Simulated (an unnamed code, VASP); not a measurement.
# CaGaSnH at 6 levels of theory: results, times and hardware

The system is a crystal of composition CaGaSnH. A run at the G₀W₀+BSE@PBE level (4 atoms, 4×4×3 k mesh) finished in 44 min in VASP, with 1 MPI rank on an Intel Xeon Platinum 8375C (Ice Lake).

Cell: 4 atoms, space group P3m1, edges of 4.385, 4.385 and 4.968 Å, angles of 90°, 90° and 120°, 20.68 Å³ per atom. Single points, computed with VASP 6.6.1. Settings: a 4×4×3 k mesh; no spin polarisation.

| Method | Basis | Gap (eV) | Lowest direct exciton (eV) | Pressure (GPa) | Largest force (eV/Å) | Wall time | Hardware | Notes |
| --- | --- | --- | --- | --- | --- | --- | --- | --- |
| PBE | PAW (Ca_sv_GW, Ga_d_GW, H_GW, Sn_d_GW), 500 eV | 0.65 | – | – | 0.053 | 28 s | 1 MPI rank, Intel Xeon Platinum 8488C (Sapphire Rapids) | also forces and stress |
| r²SCAN | PAW (Ca_sv, Ga_d, H, Sn_d), 550 eV | 0.92 | – | −1.2 | 0.155 | 68 s | 1 MPI rank, Intel Xeon Platinum 8375C (Ice Lake) | also forces and stress |
| G₀W₀@PBE | PAW (Ca_sv_GW, Ga_d_GW, H_GW, Sn_d_GW), 500 eV | 1.18 | – | – | – | 52 min | 1 MPI rank, Intel Xeon Platinum 8488C (Sapphire Rapids) | 530 bands; screening to 150 eV; PRECFOCK = Fast |
| evGW@PBEsol | PAW (Ca_sv_GW, Ga_d_GW, H_GW, Sn_d_GW), 500 eV | 1.23 | – | – | – | 41 min | 1 MPI rank, AMD EPYC 7R43 (Zen 3) | 129 bands; screening to 100 eV; 4 iterations; PRECFOCK = Fast |
| G₀W₀+BSE@PBE | PAW (Ca_sv_GW, Ga_d_GW, H_GW, Sn_d_GW), 450 eV | 1.17 | 1.76 | – | – | 44 min | 1 MPI rank, Intel Xeon Platinum 8375C (Ice Lake) | 385 bands; screening to 120 eV; BSE over 4 filled and 6 empty bands; PRECFOCK = Fast in GW |

No ratio to PBE is drawn for the higher levels, since the runs differ in hardware or settings. The 1.18 eV of G₀W₀@PBE is a quasiparticle gap; its starting point has 0.65 eV. The exciton of G₀W₀+BSE@PBE is to be compared with that run's direct quasiparticle gap of 1.90 eV. The time of r²SCAN includes a first step with PBE, which took 18 s. Of the 44 min for G₀W₀+BSE@PBE, the GW step itself took 40 min and the BSE step took 47 s. A busy host probably lengthened the runs of evGW@PBEsol and G₀W₀+BSE@PBE.

Another cell: 4 atoms, space group P3m1, edges of 4.352, 4.352 and 4.944 Å, angles of 90°, 90° and 120°, 20.27 Å³ per atom. Single points, run with the unnamed code. Settings: no spin polarisation. Each run used 2 threads of an Arm Neoverse V1.

| Method | Basis | k mesh | Gap (eV) | Pressure (GPa) | Largest force (eV/Å) | Notes |
| --- | --- | --- | --- | --- | --- | --- |
| PBE | PAW, 420 eV | 12×12×6 | 0.26 | 1.4 | 0.208 | also forces, stress and bands on a path |
| r²SCAN | PAW, 500 eV | 6×6×4 | 0.52 | 0.0 | 0.005 | also forces and stress |
| HSE06 | PAW, 420 eV | 6×6×4 | 0.75 | 0.4 | 0.117 | also forces, stress and bands on a path |
| G₀W₀@PBE | PAW, 420 eV | 6×6×4 | 0.79 | – | – | 242 empty bands; screening to 120 eV; contour deformation |

No ratio to PBE is drawn for r²SCAN, HSE06 or G₀W₀@PBE, since the runs differ in settings. The 0.79 eV of G₀W₀@PBE is a quasiparticle gap; its starting point has 0.28 eV.

Starting cell: 4 atoms, space group P3m1, edges of 4.385, 4.385 and 4.968 Å, angles of 90°, 90° and 120°, 20.68 Å³ per atom. Relaxation of cell and atoms, computed with VASP 6.6.1. Settings: plane waves to 550 eV with PAW (Ca_sv, Ga_d, H, Sn_d); a 6×6×6 k mesh; no spin polarisation. r²SCAN took 20 min with 1 MPI rank on an Intel Xeon. Result: relaxed volume 20.30 Å³/atom, gap 0.52 eV.

The time of r²SCAN includes a first relaxation with PBE, which took 2.9 min.

Each step of the G₀W₀+BSE@PBE run was launched with `mpirun -np 1 vasp_std > vasp.out`.

Times are wall-clock times, each measured once on a shared host, where other jobs can slow it. Gaps are read on the k mesh, which can miss the band edges. Results belong to these settings; their convergence is not shown here.

Follow-up:

There is a warning in the output of some of the VASP runs behind these results:

```
Automatic setting of frequency mesh for GW failed. Frequency mesh
properly not suitable for determining QP energies. Consider
increasing number of kpoints.
```

The frequency grid is too coarse. The warning speaks of k-points, but it appears when OMEGAMAX/NOMEGA is more than about half the Kohn–Sham gap, and a denser frequency grid ends it on the same k mesh.

Each run in the table below was done again with the change shown and all else as before, and then once more to test whether that is enough. The warning no longer appears. No other runs are compared here.

| run | change | quantity | first run | second run | third run |
| --- | --- | --- | --- | --- | --- |
| CaGaSnH, PBE, 4×4×3 mesh | NOMEGA 48 → 112, OMEGAMAX default → 30, then NOMEGA 208 | quasiparticle gap (eV) | 1.18 | 1.11 | 1.09 |
| CaGaSnH, PBEsol, 4×4×3 mesh | NOMEGA 48 → 112, OMEGAMAX default → 30, then NOMEGA 208 | quasiparticle gap (eV) | 1.23 | 1.17 | 1.13 |

The first change moves the values by up to 0.07 eV, and the next by up to 0.04 eV, which is a guide to the uncertainty that this setting still leaves. The k mesh, the bands and the response cutoff are unchanged, so this says nothing about their convergence.

All runs used VASP 6.6.1, the later ones in a build with local bug fixes that don't change this comparison. The second runs took 40 min to 50 min each on one core of an Intel Xeon, on a shared host.

One of the unnamed-code runs was launched with `dft run input.yaml --threads 2 --pin off --max-ram 2211MiB --backend cpu --events-out ev --progress --plain --runs-dir out`.
